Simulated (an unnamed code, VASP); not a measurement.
# Cross-check of HfTe2 between VASP and the unnamed code, part 3 of 3

Wanted: the spread between two codes on one cell, functional and k mesh. The cell is taken from a series of runs on this material, whose earlier steps may have relaxed, scaled, displaced or heated it; both programs get it as it stands.

VASP 6.6.1 and the unnamed code.

So far: Starting point; the unnamed code: zone-centre phonons, LDA; VASP: zone-centre phonons, LDA.

**3. VASP: zone-centre phonons, LDA (continued)**

Level of this step: LDA; plane waves and PAW (Hf_pv, Te) (VASP).

Numbers of over 12 decimals in the logs are rounded to 6 here.

OUTCAR, selected parts (step 3):

```text
ion  position               nearest neighbor table
   1  0.331  0.662  0.323-   2 2.87   3 2.87   2 2.88   3 2.88   2 2.88   3 2.88
   2  0.668  0.336  0.381-   1 2.87   1 2.88   1 2.88   3 3.63
   3  0.668  0.336  0.264-   1 2.87   1 2.88   1 2.88   2 3.63

  LATTYP: Found a base centered orthorhombic cell.
 ALAT       =     3.9159785178
 B/A-ratio  =     1.6816027258
 C/A-ratio  =     7.9162844891

 Subroutine GETGRP returns: Found  4 space group operations
 (whereof  2 operations were pure point group operations)

The static configuration has the point symmetry C_1h.
 The point group associated with its full space group is C_2v.

 Found     43 irreducible k-points:

   k-points           NKPTS =     43   k-points in BZ     NKDIM =     43   number of bands    NBANDS=     17

   dimension x,y,z NGX =    30 NGY =   28 NGZ =  240
   dimension x,y,z NGXF=    60 NGYF=   56 NGZF=  480

   ENCUT  =  500.0 eV  36.75 Ry    6.06 a.u.   7.14  6.98 56.52*2*pi/ulx,y,z

   NELECT =      22.0000    total number of electrons

 k-points in reciprocal lattice and weights: Automatic mesh
   0.00000000  0.00000000  0.00000000       0.007
   0.08333333  0.00000000  0.00000000       0.028
   0.16666667  0.00000000  0.00000000       0.028
   0.25000000  0.00000000  0.00000000       0.028
   0.33333333  0.00000000  0.00000000       0.028
   0.41666667  0.00000000  0.00000000       0.028
   0.50000000  0.00000000  0.00000000       0.014
   0.00000000  0.08333333  0.00000000       0.014
   0.08333333  0.08333333  0.00000000       0.028
[...]
0.16666667  0.41666667  0.00000000       0.014
   0.00000000  0.50000000  0.00000000       0.007

 dipolmoment           0.000000      0.000000     -0.000000 electrons x Angstroem

 average (electrostatic) potential at core
       1 -46.1785       2 -97.4410       3 -97.4410

  Total       -1.4461580     -0.5585030      0.0700627      0.0000000      0.0000000      0.0000000
  in kB       -5.7968307     -2.2387232      0.2808417      0.0000000      0.0000000      0.0000000
  external PRESSURE =      -2.5849041 kB  Pullay stress =       0.0000000 kB

  energy-cutoff  :      500.00
  volume of cell :      399.70
      direct lattice vectors                 reciprocal lattice vectors
     3.915978518  0.000000000  0.000000000     0.255364016  0.151857518  0.000000000
    -1.957989259  3.292560075  0.000000000     0.000000000  0.303715035  0.000000000
     0.000000000  0.000000000 31.000000000     0.000000000  0.000000000  0.032258065

 POSITION                                       TOTAL-FORCE (eV/Angst)
 -----------------------------------------------------------------------------------
      0.00000      2.17830     10.00000         0.000000     -0.002000      0.000000
      1.95799      1.10589     11.81413         0.000000      0.001000      0.021157
      1.95799      1.10589      8.18587         0.000000      0.001000     -0.021157
 -----------------------------------------------------------------------------------
    total drift:                               -0.000005     -0.000201     -0.000019

 Eigenvectors and eigenvalues of the dynamical matrix
 ----------------------------------------------------

   1 f  =    5.357146 THz    33.659943 2PiTHz  178.695164 cm-1    22.155367 meV
             X         Y         Z           dx          dy          dz
      0.000000  2.178301 10.000000     0.000000    0.000000   -0.816365
      1.957989  1.105890 11.814129    -0.000000    0.010924    0.408233
      1.957989  1.105890  8.185871    -0.000000   -0.010924    0.408233

   2 f  =    4.791318 THz    30.104740 2PiTHz  159.821173 cm-1    19.815291 meV
             X         Y         Z           dx          dy          dz
      0.000000  2.178301 10.000000     0.000000   -0.027843   -0.000000
      1.957989  1.105890 11.814129    -0.000000    0.016695    0.706635
      1.957989  1.105890  8.185871    -0.000000    0.016695   -0.706635

   3 f  =    4.007096 THz    25.177326 2PiTHz  133.662331 cm-1    16.572009 meV
             X         Y         Z           dx          dy          dz
      0.000000  2.178301 10.000000    -0.767087   -0.000000   -0.000000
      1.957989  1.105890 11.814129     0.453639    0.000000    0.000000
      1.957989  1.105890  8.185871     0.453639    0.000000   -0.000000

   4 f  =    3.689662 THz    23.182833 2PiTHz  123.073893 cm-1    15.259211 meV
             X         Y         Z           dx          dy          dz
      0.000000  2.178301 10.000000     0.000000   -0.766237    0.000000
      1.957989  1.105890 11.814129    -0.000000    0.453624   -0.025813
      1.957989  1.105890  8.185871    -0.000000    0.453624    0.025813

   5 f  =    1.758503 THz    11.049003 2PiTHz   58.657359 cm-1     7.272582 meV
             X         Y         Z           dx          dy          dz
      0.000000  2.178301 10.000000     0.000000   -0.000000   -0.000000
      1.957989  1.105890 11.814129    -0.707107    0.000000    0.000000
      1.957989  1.105890  8.185871     0.707107   -0.000000   -0.000000

   6 f  =    1.509810 THz     9.486415 2PiTHz   50.361836 cm-1     6.244069 meV
             X         Y         Z           dx          dy          dz
      0.000000  2.178301 10.000000    -0.000000    0.000000   -0.026612
      1.957989  1.105890 11.814129    -0.000000   -0.706814   -0.007695
      1.957989  1.105890  8.185871     0.000000    0.706814   -0.007695

   7 f/i=    0.000065 THz     0.000411 2PiTHz    0.002183 cm-1     0.000271 meV
             X         Y         Z           dx          dy          dz
      0.000000  2.178301 10.000000     0.641543    0.000000   -0.000000
      1.957989  1.105890 11.814129     0.542413    0.000000   -0.000000
      1.957989  1.105890  8.185871     0.542413    0.000000    0.000000

   8 f/i=    0.002338 THz     0.014687 2PiTHz    0.077972 cm-1     0.009667 meV
             X         Y         Z           dx          dy          dz
      0.000000  2.178301 10.000000     0.000000   -0.641955   -0.000000
      1.957989  1.105890 11.814129     0.000000   -0.542169    0.000162
      1.957989  1.105890  8.185871     0.000000   -0.542169   -0.000162

   9 f/i=    0.436422 THz     2.742122 2PiTHz   14.557481 cm-1     1.804897 meV
             X         Y         Z           dx          dy          dz
      0.000000  2.178301 10.000000    -0.000000    0.000000   -0.576922
      1.957989  1.105890 11.814129    -0.000000    0.017146   -0.577310
      1.957989  1.105890  8.185871    -0.000000   -0.017146   -0.577310

 ELASTIC MODULI CONTR FROM IONIC RELAXATION (kBar)
 Direction    XX          YY          ZZ          XY          YZ          ZX
 --------------------------------------------------------------------------------
 XX         -43.5818     -8.6117    -95.8728      0.0000     -0.0000      0.0000
 YY          -8.6117    -54.0793    -93.3178     -0.0000     -0.0000     -0.0000
 ZZ         -95.8728    -93.3178   -316.5109     -0.0000     -0.0000     -0.0000
 XY           0.0000     -0.0000     -0.0000    -14.6243      0.0000     -0.0000
 YZ          -0.0000      0.0000     -0.0000      0.0000    -26.4461     -0.0000
 ZX           0.0000     -0.0000     -0.0000     -0.0000     -0.0000    -36.9688
 --------------------------------------------------------------------------------

 vacuum level on the upper side and lower side of the slab         2.369         2.369
```

The gap is read on the k-mesh alone, so it is an upper bound where the band edges lie off the mesh. Energies printed during the response cycles are not total energies of the cell. Harder data sets than Hf_pv exist (the GW ones), and pressures, volumes and forces can shift noticeably with them.

**4. Side by side**

Known differences besides the potentials themselves: the two LDA forms differ slightly; the unnamed code cuts the interaction across the vacuum, VASP repeats the sheet with a dipole correction (LDIPOL); the data sets hold 58 valence electrons in the unnamed code (on its PAW soft_1 files) and 22 in VASP; the cutoff is 420 eV in the unnamed code and 500 eV in VASP; VASP's log shows a relativistic correction to its local exchange, the unnamed code's none. Total energies have different zeros and are not compared.

Compared:

```
             quantity  unnamed  VASP  difference
optical mode 1 (cm⁻¹)    51.0   50.4     +1.27 %
optical mode 2 (cm⁻¹)    59.2   58.7     +0.98 %
optical mode 3 (cm⁻¹)   123.0  123.1     -0.02 %
optical mode 4 (cm⁻¹)   133.5  133.7     -0.14 %
optical mode 5 (cm⁻¹)   159.1  159.8     -0.47 %
optical mode 6 (cm⁻¹)   177.2  178.7     -0.85 %
```

Modes are paired by rising frequency, not by their patterns, so a pair may set unlike modes beside each other; they are those without the splitting of longitudinal modes. Where the cell holds vacuum, a pressure given here is an average over it and none of the material.

**5. Summary of results**

```
r.m.s. difference of the optical zone-centre modes, each program's sorted by frequency (zone-centre phonons, LDA) : 0.78 cm⁻¹
difference in optical mode 1 (zone-centre phonons, LDA)                                                           : +1.3 %
```

**Reading.** The r.m.s. difference of the optical zone-centre modes, each program's sorted by frequency is 0.78 cm⁻¹ (zone-centre phonons, LDA). The data sets hold unlike numbers of valence electrons (58 in the unnamed code and 22 in VASP), so part of the differences may come from the potentials. Among the rows given in per cent, the largest difference of the zone-centre phonons, LDA pair is in optical mode 1, +1.3 %. What causes the difference of the zone-centre phonons, LDA pair stays open here. How closely two codes agree says nothing of how well the functional describes the real material.

Measured cost of the runs behind these results (DFPT phonons, LDA, HfTe2, 3 atoms, k-mesh 12×12×1), on shared hosts:

| program | cutoff | hardware | wall time |
| --- | --- | --- | --- |
| VASP | 500 eV | 2 MPI ranks of Intel Xeon Platinum 8375C at 2.90GHz (Ice Lake) | not given |
| unnamed code | 420 eV | 4 threads of Arm Neoverse V2 | 2.5 min |

**A fault in the set-up: the dipole correction in a response run**

The input of VASP's phonon run of HfTe2 at LDA combines linear response (IBRION = 8) with the dipole correction (LDIPOL). VASP doesn't warn of that, but in this version the combination can spoil the modes that move atoms along the normal. The modes show it: a free slab can be moved in any direction at no cost, so three of them must be zero, yet only two lie within 10 cm⁻¹ of zero.

The rerun leaves the dipole correction out. Changes to INCAR:

```diff
-LDIPOL = .TRUE.
-IDIPOL = 3
-DIPOL = 0.5 0.5 0.323
-LVHAR = .TRUE.
-KPAR = 2
+KPAR = 8
```

KPAR shares the k points among the ranks. The runs of the test:

| run | LDIPOL |
| --- | --- |
| first run | on |
| rerun | off |
| finite displacements | on |

The modes in cm⁻¹, with imaginary ones negative and each column sorted, so that a row need not be the same vibration throughout:

| no. | first run | rerun | finite displacements | unnamed code, unchanged |
| --- | --- | --- | --- | --- |
| 1 | -14.6 | -0.1 | 0.0 | 0.0 |
| 2 | -0.1 | 0.0 | 0.0 | 0.0 |
| 3 | 0.0 | 0.0 | 0.0 | 0.0 |
| 4 | 50.4 | 50.3 | 50.2 | 51.0 |
| 5 | 58.7 | 58.7 | 58.7 | 59.2 |
| 6 | 123.1 | 123.1 | 123.2 | 123.0 |
| 7 | 133.7 | 133.7 | 133.7 | 133.5 |
| 8 | 159.8 | 159.8 | 159.8 | 159.1 |
| 9 | 178.7 | 176.5 | 176.8 | 177.2 |

Finite displacements (IBRION = 6) are an independent check, and do work with the dipole correction. Row by row, the rerun and that check differ by at most 0.4 cm⁻¹. The first run was on 2 MPI ranks of Intel Xeon Platinum 8375C at 2.90GHz (Ice Lake), shared host. The new runs used another build of VASP 6.6.1, on 8 MPI ranks of AMD EPYC (Zen 4) in a virtual machine, shared host.

Row by row, the first run and the rerun differ most at no. 1 (-14.6 against -0.1 cm⁻¹). Row by row, the rerun and the unnamed code differ by at most 0.8 cm⁻¹. The new values replace the first ones. The other numbers above are still those of the first settings.

[Lines on the potential files, build, host, timing and source positions are cut from VASP's logs without a mark.]

[Logs are printed without paths, hosts, clocks, repeated set-up lines and the standing remarks that a program may print on its own settings, such as how far it seeks lower states.]

[Hosts, paths, dates, database ids (printed as entryN), source tags and the programs' standing remarks are cut or masked in the printed files.]

[VASP runs that did not converge can be left out without a line of their own.]
